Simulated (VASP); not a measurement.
Crystal: MgO.

```
Mg O
1.0
     0.00000    2.06426    2.06426
     2.06426    0.00000    2.06426
     2.06426    2.06426    0.00000
Mg O
1 1
Direct
  0.00000 0.00000 0.00000
  0.50000 0.50000 0.50000
```

Base run:

| Quantity | Value |
| --- | --- |
| Program | VASP 6.6.1 |
| Functional | LDA |
| Potentials or basis | VASP PAW LDA potentials, release 64 (Mg, O) |
| Cutoff | 520 eV |
| k mesh | 10 × 10 × 10 |
| Occupations | gaussian, width 0.01 eV |
| Spin | no spin polarisation |

Its results: band gap on the k mesh 5.27 eV, direct; pressure 2.3 GPa.

Task: The run is repeated on the same cell with these changes: potentials or basis from VASP PAW LDA potentials, release 64 (Mg, O) to VASP PAW LDA potentials, release 64 (Mg_sv, O); cutoff from 520 eV to 600 eV; further incar settings from ALGO = Normal; EDIFF = 1e-06; NBANDS = 11 to ALGO = Normal; EDIFF = 1e-06; NBANDS = 15; valence electrons from 8 to 16. What comes out?

Result: Band gap on the k mesh 5.29 eV, direct; pressure 4.5 GPa.

Caveats: the cutoff is under 1.25 times the usual one of these potentials, so pressure, stress and relaxed cells hold a basis-set (Pulay) error (some runs).


Checking the settings:

A setting needs another look in one of the VASP runs behind these results (MgO, LDA, 10×10×10 mesh, Mg_sv). ENCUT = 600 eV leaves little margin over the default cutoff (ENMAX) of the Mg_sv potential. An incomplete basis shows most in the stress, where it acts as a false pressure (Pulay stress), and so also in a relaxed cell. The usual choice for stresses is about 1.3 times the largest ENMAX.

So the calculation was run again with this line in the INCAR, and nothing else changed:

```
ENCUT = 650
```

|  | first run | second run |
| --- | --- | --- |
| pressure (GPa) | 4.48 | 4.07 |
| gap on the k mesh (eV) | 5.29 | 5.29 |

With the change the pressure falls by 0.41 GPa. As far as this setting goes, the second run's values are the better ones. The other settings and the input cell are as before, and weren't tested.

Both runs used VASP 6.6.1, the later one in a build with local bug fixes that don't change this comparison. The second took 12 s on one core of an Intel Xeon Platinum 8375C, on a shared host.

Command line of the runs: `mpirun -np 1 vasp_std > vasp.out`
